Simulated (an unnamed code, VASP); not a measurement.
# MoS2 in two plane-wave programs, part 2 of 2

Wanted: the spread between two codes on one cell, functional and k mesh. The cell is taken from a series of runs on this material, whose earlier steps may have relaxed, scaled, displaced or heated it; both programs get it as it stands.

VASP 6.6.1 and the unnamed code.

So far: The starting structure; VASP: G0W0 gap, PBE.

## (3) the unnamed code: G0W0 gap, PBE

Level of this step: the unnamed code beside VASP: G0W0 on Kohn-Sham DFT, plane waves, PBE (unnamed code).

The unnamed code runs on its default PAW (the set named soft_2) files.

The same cell, functional and mesh now go to the unnamed code, which takes its cutoff from its data sets.

input.yaml reads:

```yaml
crystal:
  lattice:
    - [3.10562, 0.0, 0.0]
    - [-1.55281, 2.6895458145, 0.0]
    - [0.0, 0.0, 12.07752]
  atoms:
    - { symbol: Mo, position: [0.3333333333, 0.6666666667, 0.25] }
    - { symbol: Mo, position: [0.6666666667, 0.3333333333, 0.75] }
    - { symbol: S, position: [0.3333333333, 0.6666666667, 0.6192095368] }
    - { symbol: S, position: [0.6666666667, 0.3333333333, 0.1192095368] }
    - { symbol: S, position: [0.3333333333, 0.6666666667, 0.8807904632] }
    - { symbol: S, position: [0.6666666667, 0.3333333333, 0.3807904632] }
kpoints:
  mp_grid: { grid: [6, 6, 2] }
hamiltonian:
  xc: pbe
scf:
  occupations: { method: fixed }
gw:
  n_empty_bands: 403
  ecut_chi: 140
  qp_bands: [v2, c2]
  qp_kpoints: band_edges
  screening: { model: contour_deformation }
```

Started as:

```console
$ dft run input.yaml --threads 3 --pin off --max-ram 92160MiB --backend cuda --events-out ev --progress --plain --runs-dir out --devices 1 --max-vram 13GiB
```

Numbers of over 12 decimals in the logs are rounded to 6 here.

Output:

```text
GPUs: using 1 of 1 available (devices: 1).
Engine: dft, x86_64-unknown-linux-gnu
Pseudopotentials: kind: paw
Pseudopotential: Mo, paw, valence charge 14, recommended cutoff 420 eV (normal), Mo.paw
Pseudopotential: S, paw, valence charge 6, recommended cutoff 420 eV (normal), S.paw
Functional definition: PBE
  parameter kappa = 0.804
  parameter beta = 0.066725
  exchange = pbe_x(kappa = kappa, mu = beta*pi^2/3)
  correlation = pbe_c(beta = beta)
device memory: the entry about to start is reckoned to put 1.0 GiB on a device that reports 44.7 GiB free (of which the cap on the GPU budget leaves the run 13.0 GiB)
GPU FFT provider: cuFFT
GPU libraries: cuBLAS 13.8.2, cuFFT 12.4.0, cuSOLVER 12.3.4
Crystal: 6 atoms, lattice volume = 100.880 Å³
Basis set: ecut = 420 eV, 1973 PW (Γ)
Bands: 32, of which v1, the nominal top of the filled ones, is band 26 counted from 1 (25 counted from 0)
Symmetry: 24 space group operations
Space group: P63/mmc (ITA 194), of the structure as read, at distance tolerance 4.7e-5 Å
k-points: 14 of 72
Non-local potential: Mo, projectors of the file, l = 0: 3, l = 1: 2, l = 2: 2, l = 3: 1
Non-local potential: S, projectors of the file, l = 0: 2, l = 1: 2, l = 2: 2
PAW form: soft (Blöchl's): semilocal exchange-correlation on the pseudo side does not see the compensation charge
PAW one-centre angular grid: Mo, 590 points (default); XC on 64 Gauss nodes
PAW one-centre angular grid: S, 110 points (default); XC on 64 Gauss nodes
Initial density: superposition of atomic densities (neutral atoms: chi_scale 0, normalization atom), corrected by the library's trained network
Initial wavefunctions: pseudopotential atomic-orbital guess
GPU buffer pool allocated for 46656 grid points (all kernels)
GPU transforms: local potential and band sums: pruned to the plane-wave sphere, on 24×24×81
Functional: x = pbe(κ = 0.804, μ = 0.219515), c = pbe(β = 0.066725)
SCF iter   1: F=—  HF=-13525.342849 eV  |F-HF|=—  |Δ(HF+E_count)|=         —  Δρ=5.92e-3  dr2=1.07e-2  ethr=1.77e-3  ⟨swp⟩=5.0  Hψ=1670  notcnv=0  defer=41
preconditioner: auto → Resta (q_TF=auto, 2.443 Å⁻¹)  ε∞=8.8  [insulator: Δε(μ)=0.786 eV  Ē_g=7.950 eV  n_scr=26 (ndim 8)  ℏωp=22.2 eV  f_vac=0.007  ε∞_Penn≈8.8]
SCF iter   2: F=—  HF=-13525.351301 eV  |F-HF|=—  |Δ(HF+E_count)|=   8.45e-3  Δρ=3.39e-3  dr2=2.86e-3  ethr=2.06e-5  ⟨swp⟩=2.1  Hψ=843  notcnv=0  defer=54
SCF iter   3: F=—  HF=-13525.355931 eV  |F-HF|=—  |Δ(HF+E_count)|=   4.63e-3  Δρ=1.13e-3  dr2=1.96e-3  ethr=5.50e-6  ⟨swp⟩=2.0  Hψ=674  notcnv=0  defer=54
SCF iter   4: F=—  HF=-13525.355936 eV  |F-HF|=—  |Δ(HF+E_count)|=   4.21e-6  Δρ=1.29e-4  dr2=1.75e-5  ethr=3.77e-6  ⟨swp⟩=2.0  Hψ=573  notcnv=0  defer=52
SCF iter   5: F=—  HF=-13525.355944 eV  |F-HF|=—  |Δ(HF+E_count)|=   8.10e-6  Δρ=4.87e-5  dr2=2.36e-6  ethr=3.37e-8  ⟨swp⟩=2.0  Hψ=657  notcnv=0  defer=5
SCF iter   6: F=—  HF=-13525.355945 eV  |F-HF|=—  |Δ(HF+E_count)|=   1.29e-6  Δρ=1.01e-5  dr2=1.60e-7  ethr=4.54e-9  ⟨swp⟩=2.0  Hψ=640  notcnv=0  defer=5
SCF iter   7: F=-13525.355945 eV  HF=-13525.355945 eV  |F-HF|=2.69e-9  |Δ(HF+E_count)|=   6.54e-8  Δρ=2.48e-6  dr2=7.70e-9  ethr=1.92e-10  ⟨swp⟩=4.9  Hψ=1321  notcnv=0
SCF 1 converged in 7 iterations: F = -13525.355945 eV  dr2 = 7.70e-9
  greatest PAW one-centre occupation: 0.998 electrons in one spin orbital (limit 2), on the Mo atom at site 1 (counted from 0), in its partial waves of l = 0
device memory: the entry about to start is reckoned to put 1.1 GiB (of the 1.2 GiB reckoned in all, the device holds 0.1 GiB already) on a device that reports 47.5 GiB free (of which the cap on the GPU budget leaves the run 12.9 GiB)
NSCF: frozen V_eff on 14 k-points, pencils in batches of 32, up to order 128
the band table was solved once the SCF had ended and its energy, with any forces and stress, was formed, with the checks that follow a solve (1775 applications of the Hamiltonian). They found nothing against the state; the energy, forces and stress were not computed again (output.eigenvalues in the input reference)
device memory: the entry about to start is reckoned to put 4.6 GiB on a device that reports 53.1 GiB free (of which the cap on the GPU budget leaves the run 13.0 GiB)
NSCF: frozen V_eff on 14 k-points
G₀W₀ screening: q 1/14
[... further progress lines ...]
SCF converged after 7 iterations
Free energy (F): -13525.355945 eV
Harris-Foulkes:  -13525.355945 eV  (|F-HF|=2.69e-9)
Internal energy: -13525.355945 eV  (E = F + TS)
E sigma→0 (E₀):  -13525.355945 eV
Fermi energy:    11.865641 eV
--- Per-component energies (eV) ---
  E_band       = -263.080385
  E_kinetic    = 1317.871228
  E_local      = -3709.066565  (includes V_loc(G=0)·N_el)
  E_nonlocal   = 398.782796
  E_hartree    = 1424.818545
  E_xc         = -759.344100
  E_vxc        = -813.211697  (∫ρ·V_xc dr)
  E_paw        = -8803.385673  (= ΣΔE_a)
  E_vpaw       = -307.090270  (= ΣTr[D̂ρ^β])
  E_aug_tail   = 0.000082  (compensation charges beyond the density's cutoff)
  E_ewald      = -3395.032257
  E_smearing   = -0.000000  (= −TS)
  E_closure    = 0.000000  (closes the sum)
  Σ components = -13525.355945   (vs F -13525.355945, Δ=0.00e0)
--- Band table (eV; the first three rows and the last of 14) ---
  k-point 0: bands = [... 22 lower, 9.8930, 10.4601, 10.7529, 11.8656, 14.1374, 14.1374, 14.1776, 14.1776, ... 2 higher]
  k-point 1: bands = [... 22 lower, 9.8616, 9.8616, 11.5797, 11.5797, 14.1390, 14.1390, 14.1390, 14.1390, ... 2 higher]
  k-point 2: bands = [... 22 lower, 9.8200, 10.4998, 10.7472, 11.0509, 13.4008, 13.7981, 13.8922, 13.9891, ... 2 higher]
  k-point 13: bands = [... 22 lower, 8.8645, 8.8645, 11.2022, 11.2022, 13.1932, 13.1932, 14.0727, 14.0727, ... 2 higher]
--- G₀W₀: contour deformation, 7 samples at zero and on the imaginary axis and 1 off it, 72 q-points, 403 empty bands' worth ---
  eigenvalues of the whole cell's RPA ε∞ on this k-mesh (on a slab, of 1 + 4πα/V) = 7.3255, 14.9411, 14.9411; static W/v taken at q = 0 is 0.071367
  bands read: the sum over 429 bands ends inside a degenerate multiplet in 7 slots, whose members it reads at an even weight; the widest, k=1: bands 429 to 430 (counted from 1) at 1/2 each
  gw.qp_kpoints: band_edges: 12 of 14 stored k-points solved, in 1 pass; an edge of the gap read off the rows below is read off those points alone
    valence top: of the k-points left out ik 7 came nearest to being solved in a further pass, in band 25 (counted from 1, as in the quasiparticle table): it holds the edge there only if its correction is more favourable than any solved in that band by at least 1.323 eV; those differ by 0.402 eV
    conduction bottom: of the k-points left out ik 5 came nearest to being solved in a further pass, in band 27 (counted from 1, as in the quasiparticle table): it holds the edge there only if its correction is more favourable than any solved in that band by at least 0.928 eV; those differ by 0.260 eV
    ik  band        ε_KS         Σx   Σc(E_QP)       V_xc       Z   E_QP_lin       E_QP  E_QP is
     0    25     10.7529   -18.6930     1.9216   -16.3427  0.7520    10.3213    10.3242  root
     0    26     11.8656   -19.8206     0.5272   -19.2231  0.7444    11.7953    11.7953  root
     0    27     14.1374   -13.8537    -4.3946   -18.6063  0.7444    14.4977    14.4954  root
     0    28     14.1374   -13.8537    -4.3946   -18.6063  0.7444    14.4977    14.4954  root
     1    25     11.5797   -19.5043     0.8274   -18.5440  0.7462    11.4467    11.4470  root
     1    26     11.5797   -19.5043     0.8274   -18.5440  0.7462    11.4467    11.4470  root
     1    27     14.1390   -13.7973    -4.3766   -18.5207  0.7437    14.4881    14.4859  root
     1    28     14.1390   -13.7973    -4.3766   -18.5207  0.7437    14.4881    14.4859  root
     2    25     10.7472   -18.6945     1.8939   -16.3867  0.7512    10.3308    10.3333  root
     2    26     11.0509   -19.4787     0.9381   -18.4388  0.7420    10.9490    10.9492  root
     2    27     13.4008   -13.7262    -4.1047   -18.1055  0.7458    13.6766    13.6754  root
     2    28     13.7981   -14.1164    -4.1404   -18.5551  0.7376    14.0981    14.0964  root
     3    25     11.0040   -19.4433     1.0973   -18.2039  0.7429    10.8617    10.8619  root
     3    26     11.0040   -19.4433     1.0973   -18.2039  0.7429    10.8617    10.8619  root
     3    27     13.6392   -13.9575    -4.2425   -18.5077  0.7433    13.9486    13.9469  root
     3    28     13.6392   -13.9575    -4.2425   -18.5077  0.7433    13.9486    13.9469  root
     4    25     10.1152   -19.6802     1.8298   -17.5910  0.7414     9.8548     9.8559  root
     4    26     10.2805   -19.1722     1.3310   -17.7143  0.7376    10.1534    10.1536  root
     4    27     13.2607   -14.2581    -4.3113   -18.9283  0.7440    13.6218    13.6196  root
     4    28     13.4935   -15.4373    -4.4024   -20.2677  0.7354    13.9248    13.9215  root
     6    25     10.5407   -18.9751     1.7826   -16.8477  0.7497    10.1941    10.1959  root
     6    26     10.5491   -18.6042     1.2809   -17.1261  0.7467    10.3513    10.3519  root
     6    27     13.7247   -16.8463    -4.8241   -22.2050  0.7252    14.2656    14.2592  root
     6    28     13.7795   -16.8001    -4.8606   -22.1898  0.7239    14.3150    14.3086  root
[...]
12    25     11.1062   -19.0920     0.5708   -18.4822  0.7445    11.0671    11.0672  root
    12    26     11.3338   -19.5703     0.4656   -19.0926  0.7444    11.3217    11.3217  root
    12    27     13.1887   -16.1693    -4.1266   -20.7262  0.7385    13.6219    13.6189  root
    12    28     13.1887   -16.1693    -4.1266   -20.7262  0.7385    13.6219    13.6189  root
    13    25     11.2022   -19.2462     0.5122   -18.7069  0.7447    11.1752    11.1752  root
    13    26     11.2022   -19.2462     0.5122   -18.7069  0.7447    11.1752    11.1752  root
    13    27     13.1932   -16.1629    -4.1258   -20.7176  0.7386    13.6251    13.6222  root
    13    28     13.1932   -16.1629    -4.1258   -20.7176  0.7386    13.6251    13.6222  root
```

The job ended after 78 s (1 × NVIDIA H100 80GB HBM3 (shared by up to 6 runs) with 3 threads of AMD EPYC 7R13 (Zen 3), shared host; peak memory 1.6 GiB).

Reading the cycles: dr2 is the Hartree energy of the density residual (eV), the measure of convergence; HF is the Harris–Foulkes estimate of the energy, which meets the free energy F at convergence.

## (4) Differences

Known differences besides the potentials themselves: fixed occupations in the unnamed code, narrow Gaussian smearing in VASP; the cutoff is 420 eV in the unnamed code and 370 eV in VASP; the unnamed code integrates over frequency by contour deformation, VASP on a grid of NOMEGA points; the unnamed code's G0W0 levels solve the quasiparticle equation, VASP's are linearised. Total energies have different zeros and are not compared.

Compared:

| quantity | unnamed code | VASP | difference |
| --- | --- | --- | --- |
| G0W0 gap on the mesh (eV) | 1.14 | 1.20 | -0.06 |
| Kohn-Sham gap under it (eV) | 0.79 | 0.79 | 0.00 |

VASP's log warns that its frequency grid doesn't suit quasiparticle energies on this mesh.

## (5) Results

| Item | Value |
| --- | --- |
| difference in G0W0 gap on the mesh (G0W0 gap, PBE) | -0.065 eV |

What this shows: The difference in G0W0 gap on the mesh is -0.065 eV (G0W0 gap, PBE). How closely two codes agree says nothing of how well the functional describes the real material.

## Rerun on a finer frequency grid

The run discussed here is shown in an earlier part, not in this one.

One thing was left open. The log of VASP's G0W0 run says:

```text
 -----------------------------------------------------------------------------
|                                                                             |
|           W    W    AA    RRRRR   N    N  II  N    N   GGGG   !!!           |
|           W    W   A  A   R    R  NN   N  II  NN   N  G    G  !!!           |
|           W    W  A    A  R    R  N N  N  II  N N  N  G       !!!           |
|           W WW W  AAAAAA  RRRRR   N  N N  II  N  N N  G  GGG   !            |
|           WW  WW  A    A  R   R   N   NN  II  N   NN  G    G                |
|           W    W  A    A  R    R  N    N  II  N    N   GGGG   !!!           |
|                                                                             |
|     Automatic setting of frequency mesh for GW failed. Frequency mesh       |
|     properly not suitable for determining QP energies. Consider             |
|     increasing number of kpoints.                                           |
|                                                                             |
 -----------------------------------------------------------------------------
```

NOMEGA = 64 has to cover frequencies up to 389 eV, and near 10 eV its points are 0.59 eV apart. Its first step, 0.69 eV, is too large beside a starting gap of 0.79 eV. The warning suggests more k points, but the grid itself can be refined on the same mesh. A coarse grid also brings a wide broadening, because the default CSHIFT goes as OMEGAMAX/NOMEGA, and that shifts the quasiparticle levels.

The rerun takes more frequencies, sets the end of the grid's dense part (OMEGAMAX), and fixes CSHIFT so that grid and broadening can be tested one at a time. After a fresh ground state and empty bands, the GW step runs with these changes:

```diff
-NOMEGA = 64
+NOMEGA = 384
+MAXMEM = 1400
+OMEGAMAX = 30
+CSHIFT = 0.2
```

MAXMEM only caps each rank's memory. Started by `mpirun -np 16 vasp_std`, it gives these band edges in OUTCAR:

```text
 k-point   1 :       0.0000    0.0000    0.0000
  band No.  KS-energies  QP-energies   sigma(KS)   V_xc(KS)     V^pw_x(r,r')   Z            occupation Imag(sigma)
    ...
     26       8.2192       8.1555     -16.3796     -16.2940     -16.8850       0.7445       2.0000       0.0168
    ...
 k-point   5 :       0.1667    0.1667    0.0000
  band No.  KS-energies  QP-energies   sigma(KS)   V_xc(KS)     V^pw_x(r,r')   Z            occupation Imag(sigma)
    ...
     27       9.0054       9.2869     -14.6720     -15.0451     -10.9274       0.7545       0.0000      -0.0348
```

All runs of the test:

| run | NOMEGA | OMEGAMAX (eV) | CSHIFT (eV) | spacing near 10 eV (eV) | grid warning | gap (eV) |
| --- | --- | --- | --- | --- | --- | --- |
| first run | 64 | default | default | 0.59 | yes | 1.200 |
| the same again | 64 | default | default | 0.59 | yes | 1.200 |
| test | 192 | 30 | 0.4 | 0.31 | no | 1.142 |
| test | 192 | 30 | 0.2 | 0.31 | no | 1.132 |
| rerun | 384 | 30 | 0.2 | 0.15 | no | 1.131 |

Doubling the grid from 192 to 384 points moves the gap by under 1 meV, and the warning is gone. Halving the broadening from 0.4 to 0.2 eV moves it by 10 meV. That leaves about 0.02 eV of doubt from the frequency integration. The first run was on 8 MPI ranks of Intel Xeon 6975P-C (Granite Rapids), shared host. The new runs used another build of VASP 6.6.1, on 16 MPI ranks of AMD EPYC (Zen 4) in a virtual machine, shared host.

The quasiparticle gap on this mesh is 1.13 eV, not 1.20 eV: the first grid put it 0.07 eV (6 %) too high. The GW correction to the starting gap is +0.35 eV in place of +0.41 eV. Any other number that rests on VASP's first quasiparticle levels is still that of the coarse grid. The reruns keep the bands, response cutoff and k mesh of the first, so they say nothing about convergence in those.

Beside the unnamed code, whose run is unchanged:

| quantity (eV) | unnamed code | VASP, first | VASP, rerun | difference, first | difference, rerun |
| --- | --- | --- | --- | --- | --- |
| G0W0 gap | 1.14 | 1.20 | 1.13 | -0.06 | 0.00 |

The two programs' G0W0 gaps were 0.06 eV apart, and now agree to 0.01 eV. Most of the first difference came from VASP's frequency grid.

[Lines on the potential files, build, host, timing and source positions are cut from VASP's logs without a mark.]

[Logs are printed without paths, hosts, clocks, repeated set-up lines and the standing remarks that a program may print on its own settings, such as how far it seeks lower states.]

[Hosts, paths, dates, database ids (printed as entryN), source tags and the programs' standing remarks are cut or masked in the printed files.]

[VASP runs that did not converge can be left out without a line of their own.]
